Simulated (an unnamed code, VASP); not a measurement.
# MoSe2: VASP beside the unnamed code, part 2 of 2

Aim: how closely do two programs agree when they are given the same cell, functional and k mesh? The cell is taken from a series of runs on this material, whose earlier steps may have relaxed, scaled, displaced or heated it; both programs get it as it stands.

VASP 6.6.1 and the unnamed code.

So far: The structure; VASP: zone-centre phonons, PBEsol.

### 3. The unnamed code: zone-centre phonons, PBEsol

Level of this step: the unnamed code beside VASP: Kohn-Sham DFT, plane waves, PBEsol (unnamed code).

The unnamed code runs on its PAW soft_1 files.

The same cell, functional, mesh and smearing now go to the unnamed code, which takes its cutoff from its data sets.

Input file input.yaml:

```yaml
crystal:
  lattice:
    - [3.2490553626, 0.0, 0.0]
    - [-1.6245276813, 2.7859054281, 0.0]
    - [0.0, 0.0, 29.9272]
  atoms:
    - { symbol: Mo, position: [0.0, 0.0, 0.3341441899] }
    - { symbol: Se, position: [0.3344434972, 0.6688869943, 0.3915370973] }
    - { symbol: Se, position: [0.6655565028, 0.3311130057, 0.2767512825] }
  periodic: [true, true, false]
kpoints:
  mp_grid: { grid: [15, 15, 1] }
hamiltonian:
  xc: pbesol
  pseudopotentials: { kind: paw, paw: { folder: soft_1 }, xc_functional: pbe }
scf:
  occupations: { method: methfessel_paxton, width: 0.2 }
output:
  eigenvalues: true
phonons:
  method: dfpt
```

Command:

```
> dft run input.yaml --threads 4 --pin off --max-ram 16384MiB --backend cpu --events-out ev --progress --plain --runs-dir out
```

Numbers of over 12 decimals in the logs are rounded to 6 here.

Output:

```text
Warning: crystal.symmetry: narrowed to the stabiliser of the run's FFT grids — unitary ops 4 → 2. A phonons.method: dfpt run fills in the rows of the dynamical matrix that it does not solve by its symmetry operations, which is exact only for operations that map its FFT grids onto themselves: filled in by any other, the frequencies could depend on the order in which like atoms are typed, or, by more than the grids' own error, on where the crystal sits among the grids' points. Excluded: 2 operations. The run can therefore solve more perturbations, solve them on more k-points, or both, and cost more. [rest of the remark cut]
Engine: dft, aarch64-unknown-linux-gnu
Pseudopotentials: kind: paw
Pseudopotential: Mo, paw, valence charge 14, recommended cutoff 420 eV (normal), soft_1/Mo.paw
Pseudopotential: Se, paw, valence charge 16, recommended cutoff 420 eV (normal), soft_1/Se.paw
Functional definition: PBEsol
  exchange = pbesol_x
  correlation = pbesol_c
Crystal: 3 atoms, lattice volume = 270.888 Å³
Basis set: ecut = 420 eV, 5389 PW (Γ), exchange–correlation on 48×48×432 points (8 copies of the dense FFT grid, shifted against one another)
Bands: 28, of which v1, the nominal top of the filled ones, is band 23 counted from 1 (22 counted from 0)
Symmetry: 4 space group operations
k-points: 64 of 225 (irreducible under 2 space group operations, time reversal used)
Non-local potential: Mo, projectors of the file, l = 0: 3, l = 1: 2, l = 2: 2, l = 3: 1
Non-local potential: Se, projectors of the file, l = 0: 2, l = 1: 2, l = 2: 3, l = 3: 1
PAW form: soft (Blöchl's): semilocal exchange-correlation on the pseudo side does not see the compensation charge
PAW frozen core: Mo, regenerated for the run's functional, and the local potential with it (the file was generated under x = pbe(κ = 0.804, μ = 0.219515), c = pbe(β = 0.066725))
PAW frozen core: Se, regenerated for the run's functional, and the local potential with it (the file was generated under x = pbe(κ = 0.804, μ = 0.219515), c = pbe(β = 0.066725))
PAW one-centre angular grid: Mo, 590 points (default); XC on 64 Gauss nodes
PAW one-centre angular grid: Se, 590 points (default); XC on 64 Gauss nodes
Initial density: superposition of atomic densities (neutral atoms: chi_scale 0, normalization atom)
Initial wavefunctions: pseudopotential atomic-orbital guess
Functional: x = pbesol(κ = 0.804, μ = 0.123457), c = pbesol(β = 0.046)
SCF iter   1: F=—  HF=-15748.378470 eV  |F-HF|=—  |Δ(HF+E_count)|=         —  Δρ=3.30e-2  dr2=4.46e0  ethr=3.10e-3  ⟨swp⟩=13.0  Hψ=12092  notcnv=0
preconditioner: auto → LDOS  [metal: Δε(μ)=0.003 eV  Ē_g=8.969 eV  σ=0.200 eV  W_gap=0.01  n_scr=18 (ndim 8)  ℏωp=9.6 eV  f_vac=0.754  D(μ)=1.33/eV (n_scr^D=8)  β→1.0]
SCF iter   2: F=—  HF=-15747.800665 eV  |F-HF|=—  |Δ(HF+E_count)|=   5.78e-1  S|Δr|=    0.00e0  Δρ=2.46e-2  dr2=2.17e0  ethr=3.10e-3  ⟨swp⟩=3.9  Hψ=5007  notcnv=0  defer=14
SCF iter   3: F=—  HF=-15747.346732 eV  |F-HF|=—  |Δ(HF+E_count)|=   4.54e-1  S|Δr|=    0.00e0  Δρ=4.17e-3  dr2=8.23e-2  ethr=3.10e-3  ⟨swp⟩=3.2  Hψ=4607  notcnv=0  defer=8
SCF iter   4: F=—  HF=-15747.335301 eV  |F-HF|=—  |Δ(HF+E_count)|=   1.14e-2  S|Δr|=    0.00e0  Δρ=8.00e-4  dr2=2.87e-3  ethr=1.79e-4  ⟨swp⟩=3.0  Hψ=3236  notcnv=0  defer=2
SCF iter   5: F=—  HF=-15747.334449 eV  |F-HF|=—  |Δ(HF+E_count)|=   8.52e-4  S|Δr|=    0.00e0  Δρ=2.60e-4  dr2=7.94e-5  ethr=6.23e-6  ⟨swp⟩=3.9  Hψ=3797  notcnv=0  defer=2
SCF iter   6: F=—  HF=-15747.334527 eV  |F-HF|=—  |Δ(HF+E_count)|=   7.83e-5  S|Δr|=    0.00e0  Δρ=4.73e-5  dr2=5.74e-6  ethr=1.73e-7  ⟨swp⟩=3.5  Hψ=3642  notcnv=0  defer=2
SCF iter   7: F=—  HF=-15747.334532 eV  |F-HF|=—  |Δ(HF+E_count)|=   4.87e-6  S|Δr|=    0.00e0  Δρ=1.16e-5  dr2=2.17e-7  ethr=1.25e-8  ⟨swp⟩=3.7  Hψ=4246  notcnv=0  defer=2
SCF iter   8: F=—  HF=-15747.334523 eV  |F-HF|=—  |Δ(HF+E_count)|=   8.75e-6  S|Δr|=    0.00e0  Δρ=2.51e-6  dr2=1.44e-8  ethr=4.71e-10  ⟨swp⟩=3.2  Hψ=3900  notcnv=0  defer=2
SCF iter   9: F=—  HF=-15747.334523 eV  |F-HF|=—  |Δ(HF+E_count)|=   1.35e-8  S|Δr|=    0.00e0  Δρ=8.51e-7  dr2=4.47e-9  ethr=3.13e-11  ⟨swp⟩=3.5  Hψ=4098  notcnv=0  defer=2
SCF iter  10: F=—  HF=-15747.334523 eV  |F-HF|=—  |Δ(HF+E_count)|=   2.72e-9  S|Δr|=    0.00e0  Δρ=2.01e-7  dr2=9.23e-11  ethr=9.72e-12  ⟨swp⟩=2.9  Hψ=2774  notcnv=0  defer=2
SCF iter  11: F=-15747.334523 eV  HF=-15747.334523 eV  |F-HF|=1.09e-10  |Δ(HF+E_count)|=  9.55e-10  S|Δr|=    0.00e0  Δρ=2.86e-8  dr2=2.34e-12  ethr=1.00e-12  ⟨swp⟩=17.3  Hψ=14594  notcnv=0
SCF 1 converged in 11 iterations: F = -15747.334523 eV  dr2 = 2.34e-12
  greatest PAW one-centre occupation: 1.000 electrons in one spin orbital (limit 2), on the Se atom at site 2 (counted from 0), in its partial waves of l = 2
DFPT response loops at Γ: preconditioner auto → none (partly filled bands, converged f_vac=0.760); β = 0.50; Broyden in place of MSR1
SCF converged after 11 iterations
Stability not checked: this state was not tested for a lower state beside it, because cold or Methfessel-Paxton smearing, or corrected tetrahedra, fill the levels in a way that the test cannot read (fill_not_monotonic; see scf.lower_state_search)
Free energy (F): -15747.334523 eV
Harris-Foulkes:  -15747.334523 eV  (|F-HF|=1.09e-10)
Internal energy: -15747.335524 eV  (E = F + TS)
E sigma→0 (E₀):  -15747.334774 eV
Entropy (-TS):   0.001001 eV (0.334 meV/atom)
Fermi energy:    -4.581381 eV
Step filling:    the computed levels leave a gap of 0.0084 eV = 0.0 smearing widths at the electron count; against every level under it full and every level over it empty, smearing changes F+E_penalty+E_count by +0.237 meV and its σ→0 estimate by -0.013 meV
--- Per-component energies (eV) ---
  E_band       = -1616.368886
  E_kinetic    = 644.433115
  E_local      = -127321.629023  (includes V_loc(G=0)·N_el)
  E_nonlocal   = -554.281008
  E_hartree    = 63277.455215
  E_xc         = -344.481587
  E_vxc        = -400.026024  (∫ρ·V_xc dr)
  E_paw        = -7327.246591  (= ΣΔE_a)
  E_vpaw       = -539.775473  (= ΣTr[D̂ρ^β])
  E_aug_tail   = -0.000699  (compensation charges beyond the density's cutoff)
  E_ewald      = 55876.188851
  E_core_change = 2.226204  (= ΣΔE_core)
  E_smearing   = 0.001001  (= −TS)
  E_closure    = -0.000000  (closes the sum)
  Σ components = -15747.334523   (vs F -15747.334523, Δ=0.00e0)
--- Band table (eV; the first three rows and the last of 64) ---
  k-point 0: bands = [... 19 lower, -7.6397, -5.9839, -5.4008, -5.3102, -3.9684, -3.8801, -1.1944 (-1.1944°), -1.1521, ... 1 higher]
  k-point 1: bands = [... 19 lower, -7.2345, -6.0182, -5.5685, -5.5208, -4.0405, -3.8449, -1.5345 (-1.5345°), -1.2585, ... 1 higher]
  k-point 2: bands = [... 19 lower, -7.0529, -6.4590, -5.8847, -5.7858, -4.2217, -3.6528, -2.2059, -1.3808, ... 1 higher]
  k-point 63: bands = [... 19 lower, -8.6141, -8.2928, -7.4337, -4.9054, -4.4426, -3.0518, -2.7333, -0.9942, ... 1 higher]
  ° read free of the cell's end (the report's vacuum.weakly_bound_levels)
--- Phonons (Γ-DFPT): 9 representative perturbations + reference, on 64 of 225 k-points (Σ response iterations 36) ---
  ASR residual: 1.091e-4 → 0.000e0 eV/Å²; symmetrization residual: 2.194e-5 eV/Å²
  The last average, over the group as it would stand without the narrowing to the FFT grids, took up to 1.413e-5 eV/Å² of the zone centre's force constants
  ASR residual per site (eV/Å²): 1.09e-4 2.19e-5 1.71e-5
  Γ frequencies (cm⁻¹): 0.00 0.00 0.00 154.94 155.58 194.37 198.99 224.21 298.58
  non-analytic LO–TO correction: not included (Born effective charges unavailable; polar crystals: no LO–TO splitting at Γ)
```

The job ended after 2.3 min (4 threads of Arm Neoverse V1, shared host; peak memory 1.8 GiB).

Reading the cycles: dr2 is the Hartree energy of the density residual (eV), the measure of convergence; HF is the Harris–Foulkes estimate of the energy, which meets the free energy F at convergence.

### 4. Differences

Known differences besides the potentials themselves: the unnamed code cuts the interaction across the vacuum, VASP repeats the sheet with a dipole correction (LDIPOL); the data sets hold 46 valence electrons in the unnamed code (on its PAW soft_1 files) and 26 in VASP; the cutoff is 420 eV in the unnamed code and 500 eV in VASP; the unnamed code makes its cores anew for this functional, VASP keeps those of its PBE data sets. Total energies have different zeros and are not compared.

Both answers:

```tsv
quantity	unnamed code	VASP	difference
frequency 1 of the sorted lists (cm⁻¹)	0.0	-161.4	+161.4
```

That frequency is where the two lists differ most. Here are all the zone-centre modes by rising frequency (cm⁻¹; imaginary ones negative). Three are rigid translations and should lie at zero:

```tsv
program	modes
unnamed code	0.0, 0.0, 0.0, 154.9, 155.6, 194.4, 199.0, 224.2, 298.6
VASP	-161.4, 0.0, 0.0, 155.2, 155.9, 194.9, 199.5, 225.2, 398.3
```

Not compared: the zone-centre modes one by one (VASP has an acoustic mode far from zero). Where the cell holds vacuum, a pressure given here is an average over it and none of the material.

### 5. Outcome

| Item | Value |
| --- | --- |
| difference in frequency 1 of the sorted lists (zone-centre phonons, PBEsol) | 161 cm⁻¹ |

The difference in frequency 1 of the sorted lists is 161 cm⁻¹ (zone-centre phonons, PBEsol). The data sets hold unlike numbers of valence electrons (46 in the unnamed code and 26 in VASP), so part of the differences may come from the potentials. What causes the difference of the zone-centre phonons, PBEsol pair stays open here. Such differences can come from data sets, numerical settings and the points named under the comparisons, not from the functional's error against experiment.

### Rerun: the dipole correction in a response run

The run discussed here is from an earlier part, so its input isn't shown above.

The input of VASP's phonon run of MoSe2 at PBEsol combines linear response (IBRION = 8) with the dipole correction (LDIPOL). VASP doesn't warn of that, but in this version the combination can spoil the modes that move atoms along the normal. The modes show it: a free slab can be moved in any direction at no cost, so three of them must be zero, yet only two lie within 10 cm⁻¹ of zero.

The rerun leaves the dipole correction out. Changes to INCAR:

```diff
-LDIPOL = .TRUE.
-IDIPOL = 3
-DIPOL = 0.5 0.5 0.334
-LVHAR = .TRUE.
-KPAR = 2
+KPAR = 4
```

KPAR shares the k points among the ranks. Before and after:

| run | LDIPOL |
| --- | --- |
| first run | on |
| rerun | off |
| finite displacements | on |

The modes in cm⁻¹, with imaginary ones negative and each column sorted, so that a row need not be the same vibration throughout:

| no. | first run | rerun | finite displacements | unnamed code, unchanged |
| --- | --- | --- | --- | --- |
| 1 | -161.4 | -0.1 | -0.1 | 0.0 |
| 2 | 0.0 | 0.0 | 0.0 | 0.0 |
| 3 | 0.0 | 0.0 | 0.0 | 0.0 |
| 4 | 155.2 | 155.2 | 155.2 | 154.9 |
| 5 | 155.9 | 155.9 | 155.9 | 155.6 |
| 6 | 194.9 | 194.9 | 195.0 | 194.4 |
| 7 | 199.5 | 199.5 | 199.5 | 199.0 |
| 8 | 225.2 | 225.1 | 225.1 | 224.2 |
| 9 | 398.3 | 300.0 | 300.0 | 298.6 |

Finite displacements (IBRION = 6) are an independent check, and do work with the dipole correction. Row by row, the rerun and that check differ by at most 0.1 cm⁻¹. The first run was on 2 MPI ranks of Intel Xeon 6975P-C (Granite Rapids), shared host. The new runs used another build of VASP 6.6.1, on 4 MPI ranks of AMD EPYC (Zen 4) in a virtual machine, shared host.

Row by row, the first run and the rerun differ most at no. 1 (-161.4 against -0.1 cm⁻¹) and no. 9 (398.3 against 300.0 cm⁻¹). Row by row, the rerun and the unnamed code differ by at most 1.5 cm⁻¹. These values supersede the first ones. Other numbers and conclusions above still rest on the first settings, and may be off too.

[Lines on the potential files, build, host, timing and source positions are cut from VASP's logs without a mark.]

[Logs are printed without paths, hosts, clocks, repeated set-up lines and the standing remarks that a program may print on its own settings, such as how far it seeks lower states.]

[Hosts, paths, dates, database ids (printed as entryN), source tags and the programs' standing remarks are cut or masked in the printed files.]

[VASP runs that did not converge can be left out without a line of their own.]
